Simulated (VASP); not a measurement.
# SbW2 (Fm-3m) in VASP: a series of runs, part 2 of 2

VASP 6.6.1. The steps go on from the part before.

### 5 Single point, PBE (random cell by space group and Wyckoff sites (Fm-3m, No. 225))

File INCAR:

```
PREC     = Accurate       # precision mode
ENCUT    = 520            # plane-wave cutoff, eV
EDIFF    = 1E-6           # SCF threshold, eV
ISMEAR   = 0              # smearing method
SIGMA    = 0.1            # smearing width, eV
LREAL    = False          # projectors in reciprocal space
LASPH    = True           # aspherical terms in the spheres
NELM     = 60             # most SCF steps
ALGO     = Normal         # electronic algorithm
ISIF     = 2              # what is computed and relaxed
LWAVE    = False          # write WAVECAR
LCHARG   = True           # write CHGCAR
GGA      = PE             # functional
LELF     = True           # ELF
LVHAR    = True         
NBANDS   = 24             # bands
```

File KPOINTS:

```
Automatic mesh
0
Gamma
  6 6 6
```

File POSCAR:

```
SbW2
1.0
    0.0000000000      3.1315923174      3.1315923174
    3.1315923174      0.0000000000      3.1315923174
    3.1315923174      3.1315923174      0.0000000000
Sb W
1 2
Direct
    0.5000000000      0.5000000000      0.5000000000
    0.2500000000      0.2500000000      0.2500000000
    0.7500000000      0.7500000000      0.7500000000
```

Potentials or basis: VASP PAW PBE potentials, release 64 (Sb, W_sv).

The run is started by

```bash
> cat potpaw_PBE.64/Sb/POTCAR potpaw_PBE.64/W_sv/POTCAR > POTCAR
> mpirun -np 1 vasp_std > vasp.out
```

OUTCAR:

```text
PREC = Accurate
   ENCUT = 520
   EDIFF = 1E-6
   ISMEAR = 0
   LREAL = False
   LASPH = True
   NELM = 60
   ISIF = 2
   GGA = PE

 ion  position               nearest neighbor table
   1  0.500  0.500  0.500-   2 2.71   2 2.71   2 2.71   2 2.71   3 2.71   3 2.71   3 2.71   3 2.71

   2  0.250  0.250  0.250-   1 2.71   1 2.71   1 2.71   1 2.71   3 3.13   3 3.13   3 3.13   3 3.13
                             3 3.13   3 3.13
   3  0.750  0.750  0.750-   1 2.71   1 2.71   1 2.71   1 2.71   2 3.13   2 3.13   2 3.13   2 3.13
                             2 3.13   2 3.13

[... 620 lines left out ...]
  Direction    XX          YY          ZZ          XY          YZ          ZX
  --------------------------------------------------------------------------------------
  -------------------------------------------------------------------------------------
  Total        0.0709452      0.0709452      0.0709452     -0.0000000      0.0000000      0.0000000
  in kB        1.8505809      1.8505809      1.8505809     -0.0000000      0.0000000      0.0000000
  external PRESSURE =       1.8505809 kB  Pullay stress =       0.0000000 kB

 VOLUME and BASIS-vectors are now :
 -----------------------------------------------------------------------------
  energy-cutoff  :      520.00
  volume of cell :       61.42
      direct lattice vectors                 reciprocal lattice vectors
     0.000000000  3.131592317  3.131592317    -0.159663184  0.159663184  0.159663184
     3.131592317  0.000000000  3.131592317     0.159663184 -0.159663184  0.159663184
     3.131592317  3.131592317  0.000000000     0.159663184  0.159663184 -0.159663184

 POSITION                                       TOTAL-FORCE (eV/Angst)
 -----------------------------------------------------------------------------------
      3.13159      3.13159      3.13159         0.000000     -0.000000      0.000000
      1.56580      1.56580      1.56580        -0.000000      0.000000      0.000000
      4.69739      4.69739      4.69739        -0.000000     -0.000000     -0.000000
 -----------------------------------------------------------------------------------
    total drift:                                0.000000      0.000000      0.000000

  FREE ENERGIE OF THE ION-ELECTRON SYSTEM (eV)
  ---------------------------------------------------
  free  energy   TOTEN  =       -25.5791724103 eV

  energy  without entropy=      -25.5590989763  energy(sigma->0) =      -25.56913569
```

OSZICAR:

```text
N       E                     dE             d eps       ncg     rms          rms(c)
DAV:   1     0.347164775058E+03    0.34716E+03   -0.18400E+04   792   0.140E+03
DAV:   2    -0.145179725307E+02   -0.36168E+03   -0.35060E+03   888   0.438E+02
DAV:   3    -0.264557073291E+02   -0.11938E+02   -0.11591E+02   976   0.804E+01
DAV:   4    -0.266403999930E+02   -0.18469E+00   -0.18459E+00   848   0.113E+01
DAV:   5    -0.266445950250E+02   -0.41950E-02   -0.41949E-02   984   0.165E+00    0.208E+01
DAV:   6    -0.256585017141E+02    0.98609E+00   -0.26028E+00   880   0.113E+01    0.719E+00
DAV:   7    -0.255925745632E+02    0.65927E-01   -0.19688E-01   928   0.294E+00    0.233E+00
DAV:   8    -0.255795974518E+02    0.12977E-01   -0.23531E-02   800   0.958E-01    0.271E-01
DAV:   9    -0.255791871847E+02    0.41027E-03   -0.18225E-03   816   0.252E-01    0.670E-02
DAV:  10    -0.255791790039E+02    0.81807E-05   -0.13615E-04   952   0.872E-02    0.537E-02
DAV:  11    -0.255791763255E+02    0.26785E-05   -0.56586E-06   848   0.165E-02    0.191E-02
DAV:  12    -0.255791724668E+02    0.38587E-05   -0.10671E-06   528   0.101E-02    0.113E-03
DAV:  13    -0.255791724103E+02    0.56502E-07   -0.84531E-08   432   0.270E-03
   1 F= -.25579172E+02 E0= -.25569136E+02  d E =-.200734E-01
```

stdout:

```text
POSCAR found type information on POSCAR SbW
 POSCAR found :  2 types and       3 ions
 scaLAPACK will be used
 LDA part: xc-table for (Slater+PW92), standard interpolation
 POSCAR, INCAR and KPOINTS ok, starting setup
 FFT: planning ... GRIDC
 FFT: planning ... GRID_SOFT
 FFT: planning ... GRID
 WAVECAR not read
 entering main loop
```

Run time: 33 s. Hardware: 1 thread of Intel Xeon Platinum 8559C (Emerald Rapids), shared host; peak memory 0.2 GiB.

Results:

| Property | Result |
| --- | --- |
| Free energy | -25.5792 eV |
| Pressure | 0.2 GPa |
| Band gap on the k mesh | none (metal or under the smearing width) |

The run has no spin-orbit coupling, so splittings on Sb, W are missing.

### 6 Relaxation of cell and atoms, PBE (random cell by space group and Wyckoff sites (Fm-3m, No. 225))

File INCAR:

```
PREC = Accurate
ENCUT = 600
EDIFF = 1E-6
ISMEAR = 0
SIGMA = 0.1
LREAL = False
LASPH = True
NELM = 100
ALGO = Fast
ISIF = 3
LWAVE = False
LCHARG = False
GGA = PE
IBRION = 2
NSW = 90
EDIFFG = -0.04
```

File KPOINTS:

```
regular mesh
0
Gamma
  6 6 6
```

File POSCAR:

```
SbW2
1.0
    0.0000000000      3.1634472000      3.1634472000
    3.1634472000      0.0000000000      3.1634472000
    3.1634472000      3.1634472000      0.0000000000
Sb W
1 2
Direct
    0.5000000000      0.5000000000      0.5000000000
    0.2500000000      0.2500000000      0.2500000000
    0.7500000000      0.7500000000      0.7500000000
```

Potentials or basis: VASP PAW PBE potentials, release 64 (Sb, W_sv).

The run is started by

```bash
> cat potpaw_PBE.64/Sb/POTCAR potpaw_PBE.64/W_sv/POTCAR > POTCAR
> mpirun -np 1 vasp_std > vasp.out
```

OUTCAR:

```text
PREC = Accurate
   ENCUT = 600
   EDIFF = 1E-6
   ISMEAR = 0
   LREAL = False
   LASPH = True
   NELM = 100
   ISIF = 3
   GGA = PE
   IBRION = 2
   NSW = 90
   EDIFFG = -0.04

 ion  position               nearest neighbor table
   1  0.500  0.500  0.500-   2 2.74   2 2.74   2 2.74   3 2.74   3 2.74   3 2.74   3 2.74   2 2.74

   2  0.250  0.250  0.250-   1 2.74   1 2.74   1 2.74   1 2.74   3 3.16   3 3.16   3 3.16   3 3.16
                             3 3.16   3 3.16
   3  0.750  0.750  0.750-   1 2.74   1 2.74   1 2.74   1 2.74   2 3.16   2 3.16   2 3.16   2 3.16
                             2 3.16   2 3.16

  LATTYP: Found a face centered cubic cell.
 ALAT       =     6.3268944000

  Lattice vectors:

 A1 = (   0.0000000000,   3.1634472000,   3.1634472000)
 A2 = (   3.1634472000,   0.0000000000,   3.1634472000)
 A3 = (   3.1634472000,   3.1634472000,   0.0000000000)

Analysis of symmetry for initial positions (statically):
=====================================================================
 Subroutine PRICEL returns:
 Original cell was already a primitive cell.

 Routine SETGRP: Setting up the symmetry group for a
 face centered cubic supercell.

 Subroutine GETGRP returns: Found 48 space group operations
 (whereof 48 operations were pure point group operations)
 out of a pool of 48 trial point group operations.

The static configuration has the point symmetry O_h .

Analysis of symmetry for dynamics (positions and initial velocities):
=====================================================================
 Subroutine PRICEL returns:
 Original cell was already a primitive cell.

 Routine SETGRP: Setting up the symmetry group for a
 face centered cubic supercell.

 Subroutine GETGRP returns: Found 48 space group operations
 (whereof 48 operations were pure point group operations)
 out of a pool of 48 trial point group operations.

The dynamic configuration has the point symmetry O_h .

 Subroutine INISYM returns: Found 48 space group operations
 (whereof 48 operations are pure point group operations),
 and found     1 'primitive' translations

----------------------------------------------------------------------------------------

                                     Primitive cell

  volume of cell :      63.3158

  direct lattice vectors                    reciprocal lattice vectors
     0.000000000  3.163447200  3.163447200    -0.158055428  0.158055428  0.158055428
     3.163447200  0.000000000  3.163447200     0.158055428 -0.158055428  0.158055428
     3.163447200  3.163447200  0.000000000     0.158055428  0.158055428 -0.158055428

  length of vectors
     4.473789934  4.473789934  4.473789934     0.273760031  0.273760031  0.273760031

  position of ions in fractional coordinates (direct lattice)
     0.500000000  0.500000000  0.500000000
     0.250000000  0.250000000  0.250000000
     0.750000000  0.750000000  0.750000000

  ion indices of the primitive-cell ions
   primitive index   ion index
                 1           1
                 2           2
                 3           3

----------------------------------------------------------------------------------------

 KPOINTS: regular mesh

Automatic generation of k-mesh.
 Grid dimensions read from file:
 generate k-points for:    6    6    6

[... 34 lines left out ...]
 -0.333333  0.333333  0.166667     24.000000
 -0.333333  0.500000  0.166667     12.000000
   k-points           NKPTS =     16   k-points in BZ     NKDIM =     16   number of bands    NBANDS=     20
   number of dos      NEDOS =    301   number of ions     NIONS =      3
   total plane-waves  NPLWV =  46656
   dimension x,y,z NGX =    36 NGY =   36 NGZ =   36
   dimension x,y,z NGXF=    72 NGYF=   72 NGZF=   72
   ions per type =               1   2
   NGX,Y,Z   is equivalent  to a cutoff of  13.38, 13.38, 13.38 a.u.
   NGXF,Y,Z  is equivalent  to a cutoff of  26.76, 26.76, 26.76 a.u.
 SYSTEM =  unknown system
   PREC   = accura    normal or accurate (medium, high low for compatibility)
   ISTART =      0    job   : 0-new  1-cont  2-samecut
   ICHARG =      2    charge: 1-file 2-atom 10-const
   ISPIN  =      1    spin polarized calculation?
   LNONCOLLINEAR =      F non collinear calculations
   LSORBIT =      F    spin-orbit coupling
   LASPH  =      T    aspherical Exc in radial PAW
   ENCUT  =  600.0 eV  44.10 Ry    6.64 a.u.   8.94  8.94  8.94*2*pi/ulx,y,z
   NELM   =    100;   NELMIN=  2; NELMDL= -5     # of ELM steps
   EDIFF  = 0.1E-05   stopping-criterion for ELM
   LREAL  =      F    real-space projection
   EDIFFG = -.4E-01   stopping-criterion for IOM
   NSW    =     90    number of steps for IOM
   IBRION =      2    ionic relax: 0-MD 1-quasi-New 2-CG
   NFREE  =      1    steps in history (QN), initial steepest desc. (CG)
   ISIF   =      3    stress and relaxation
   ISYM   =      2    0-nonsym 1-usesym 2-fastsym
   POTIM  = 0.5000    time-step for ionic-motion
   TEBEG  =    0.0;   TEEND  =   0.0 temperature during run
   PSTRESS=    0.0 pullay stress
   NELECT =      33.0000    total number of electrons
   NUPDOWN=      -1.0000    fix difference up-down
   EMIN   =  10.00;   EMAX   =-10.00  energy-range for DOS
   EFERMI =   0.00;   METHOD = LEGACY
   ISMEAR =     0;   SIGMA  =   0.10  broadening in eV -4-tet -1-fermi 0-gaus
   EFERMI_NEDOS =   21; number of points for ismear=-14 and -15
   IALGO  =     68    algorithm
   IMIX   =      4    mixing-type and parameters
     AMIX     =   0.40;   BMIX     =  1.00
     AMIX_MAG =   1.60;   BMIX_MAG =  1.00
  volume/ion in A,a.u.               =      21.11       142.43
  Fermi-wavevector in a.u.,A,eV,Ry     =   1.317475  2.489666 23.616164  1.735739
  Thomas-Fermi vector in A             =   2.447513
   LORBIT       =      0    0 simple, 1 ext, 2 COOP (PROOUT), +10 PAW based schemes
   GGA     = PE    functional components
   LHFCALC =     F    Hartree Fock is set to
   AEXX    =    0.0000 exact exchange contribution
   IVDW    =     0    specifies the selected vdW correction
   LEPSILON=     F    determine dielectric tensor
   LRPA    =     F    only Hartree local field effects (RPA)
 conjugate gradient relaxation of ions
 non-spin polarized calculation
 RMM-DIIS sequential band-by-band and
 Gauss-broadening in eV      SIGMA  =   0.10
  energy-cutoff  :      600.00
  volume of cell :       63.32
 maximum number of plane-waves:      2126
   NGX = 17   NGY = 17   NGZ = 17

--------------------------------------- Ionic step        1  -------------------------------------------

 number of electron      33.0000003 magnetization

 Free energy of the ion-electron system (eV)
  ---------------------------------------------------
  ext. energy  EPLUGINS =         0.00000000
  ---------------------------------------------------
  free energy    TOTEN  =       -25.55258951 eV

  energy without entropy =      -25.53061365  energy(sigma->0) =      -25.54160158

------------------------ aborting loop because EDIFF is reached ----------------------------------------

  FORCE on cell =-STRESS in cart. coord.  units (eV):
  Direction    XX          YY          ZZ          XY          YZ          ZX
  --------------------------------------------------------------------------------------
  -------------------------------------------------------------------------------------
  Total       -1.8367504     -1.8367504     -1.8367504      0.0000000      0.0000000      0.0000000
  in kB      -46.4781625    -46.4781625    -46.4781625      0.0000000      0.0000000      0.0000000
  external PRESSURE =     -46.4781625 kB  Pullay stress =       0.0000000 kB
[... 24 lines left out ...]
--------------------------------------- Ionic step        2  -------------------------------------------

 number of electron      33.0000000 magnetization

 E-fermi :  10.1632     XC(G=0): -12.0568

 val. band max:       10.0578758750   @ k =  -0.3333   0.3333   0.1667
 cond. band min:      10.1787606658   @ k =   0.3333   0.1667   0.0000
 fundamental gap:      0.1208847909
 Fermi energy:        10.1632329686

 k-point     1 :       0.0000    0.0000    0.0000
  band No.  band energies     occupation
      1     -63.8187      2.00000
      2     -63.7778      2.00000
      3     -28.1786      2.00000
      4     -28.1786      2.00000
      5     -28.1786      2.00000
      6     -27.9464      2.00000
[... 393 lines left out ...]
--------------------------------------- Ionic step        3  -------------------------------------------

 number of electron      33.0000001 magnetization

 Free energy of the ion-electron system (eV)
  ---------------------------------------------------
  ext. energy  EPLUGINS =         0.00000000
  ---------------------------------------------------
  free energy    TOTEN  =       -25.57977705 eV

  energy without entropy =      -25.55960743  energy(sigma->0) =      -25.56969224

 E-fermi :   9.3642     XC(G=0): -11.7457

 val. band max:        9.2619779537   @ k =  -0.3333   0.3333   0.1667
 cond. band min:       9.3787573525   @ k =   0.3333   0.1667   0.0000
 fundamental gap:      0.1167793987
 Fermi energy:         9.3641905029

 k-point     1 :       0.0000    0.0000    0.0000
  band No.  band energies     occupation
      1     -64.7175      2.00000
      2     -64.6874      2.00000
      3     -29.0227      2.00000
      4     -29.0227      2.00000
      5     -29.0227      2.00000
      6     -28.8355      2.00000
[... 387 lines left out ...]
  FREE ENERGIE OF THE ION-ELECTRON SYSTEM (eV)
  ---------------------------------------------------
  free  energy   TOTEN  =       -25.5797770518 eV

  energy  without entropy=      -25.5596074295  energy(sigma->0) =      -25.56969224

 reached required accuracy - stopping structural energy minimisation
```

OSZICAR:

```text
N       E                     dE             d eps       ncg     rms          rms(c)
DAV:   1     0.370483243536E+03    0.37048E+03   -0.20478E+04   664   0.183E+03
DAV:   2    -0.111250640243E+02   -0.38161E+03   -0.37433E+03   708   0.514E+02
DAV:   3    -0.261993069889E+02   -0.15074E+02   -0.14432E+02   812   0.957E+01
[... 43 lines left out ...]
RMM:  11    -0.255797858281E+02   -0.99857E-06   -0.17751E-05   676   0.223E-02    0.531E-02
RMM:  12    -0.255797777588E+02    0.80692E-05   -0.67599E-05   725   0.318E-02    0.128E-02
RMM:  13    -0.255797789503E+02   -0.11914E-05   -0.69784E-06   580   0.112E-02    0.236E-02
RMM:  14    -0.255797773286E+02    0.16216E-05   -0.23973E-06   435   0.875E-03    0.902E-03
RMM:  15    -0.255797770518E+02    0.27683E-06   -0.15028E-06   384   0.537E-03
   3 F= -.25579777E+02 E0= -.25569692E+02  d E =-.271875E-01
```

Run time: 96 s. Hardware: 1 thread of Intel Xeon Platinum 8559C (Emerald Rapids), shared host; peak memory 0.22 GiB.

What came out:

| Property | Result |
| --- | --- |
| Free energy | -25.5798 eV |
| Relaxed volume | 20.51 Å³/atom |
| Relaxed cell | a = 4.431 Å, b = 4.431 Å, c = 4.431 Å, α = 60.00°, β = 60.00°, γ = 60.00° |
| Space group after relaxing (to 0.05 Å) | Fm-3m (No. 225) |
| Energy gained by relaxing | 9.1 meV/atom |
| Ionic steps | 3 |
| Pressure after relaxing | -0.1 GPa |

Step by step:
```
step  energy change (eV)  largest force (eV/Å)  pressure (GPa)  volume (Å³)
   1              0.0000                0.0000           -4.65        63.32
   2              0.1006                0.0000           11.96        57.87
   3             -0.0272                0.0000           -0.10        61.53
```

Final structure:
```xyz
3
Lattice="0.0000 3.1335 3.1335 3.1335 0.0000 3.1335 3.1335 3.1335 0.0000" Properties=species:S:1:pos:R:3 pbc="T T T"
Sb    3.1335    3.1335    3.1335
W     1.5667    1.5667    1.5667
W     4.7002    4.7002    4.7002
```

Caveat: the bands computed are all filled at some k points, so no gap is given.

### 7 Summary

| task | cell | k mesh | cutoff (eV) | smearing | gap on the mesh (eV) | pressure (GPa) | relaxed volume (Å³/atom) |
| --- | --- | --- | --- | --- | --- | --- | --- |
| single point | random cell by space group and Wyckoff sites (Fm-3m, No. 225) | 12 × 12 × 12 | 520 | gaussian 0.1 eV | none | 0.2 | - |
| relaxation of cell and atoms | relaxed from: random cell by space group and Wyckoff sites (Fm-3m, No. 225) | 12 × 12 × 12 | 600 | gaussian 0.1 eV | - | 0.0 | 20.53 |
| single point | cell x2 | 6 × 6 × 6 | 520 | gaussian 0.2 eV | none | 0.4 | - |
| single point | random cell by space group and Wyckoff sites (Fm-3m, No. 225) | 6 × 6 × 6 | 520 | gaussian 0.1 eV | none | 0.2 | - |
| relaxation of cell and atoms | relaxed from: random cell by space group and Wyckoff sites (Fm-3m, No. 225) | 6 × 6 × 6 | 600 | gaussian 0.1 eV | - | -0.1 | 20.51 |

Alike in all rows: level PBE; potentials or basis VASP PAW PBE potentials, release 64 (Sb, W_sv); no spin polarisation.

Caveats: the bands computed are all filled at some k points, so no gap is given (some runs).

Absolute energies hang on the potentials; compare differences alone.

Refining the calculation:

There is a warning in the output of one of the VASP runs behind these results (SbW2, PBE, 6×6×6 mesh):

```
Your highest band is occupied at some k-points! Unless you are
performing a calculation for an insulator or semiconductor, without
unoccupied bands, you have included TOO FEW BANDS!! Please increase
the parameter NBANDS in file INCAR to ensure that the highest band
is unoccupied at all k-points. It is always recommended to include
a few unoccupied bands to accelerate the convergence of
molecular-dynamics runs (even for insulators or semiconductors),
since the presence of unoccupied bands improves wavefunction
prediction and helps to suppress 'band-crossings'.
```

With 20 bands the highest one wasn't always empty. A run without an empty band can't tell whether further states should be occupied, and if they should, its results are off.

The run was repeated with this line in the INCAR, all else as before:

```
NBANDS = 28
```

The warning no longer appears.

|  | first run | second run |
| --- | --- | --- |
| energy per atom, σ → 0 (eV) | -8.5232 | -8.5232 |
| relaxed volume per atom (Å³) | 20.51 | 20.51 |
| relaxed length of the first cell vector (Å) | 4.431 | 4.432 |

Here the values hardly move, which could only be known by checking.

Both runs used VASP 6.6.1, the later one in a build with local bug fixes. The second took 45 s on one core of an Intel Xeon 6975P-C, on a shared host.
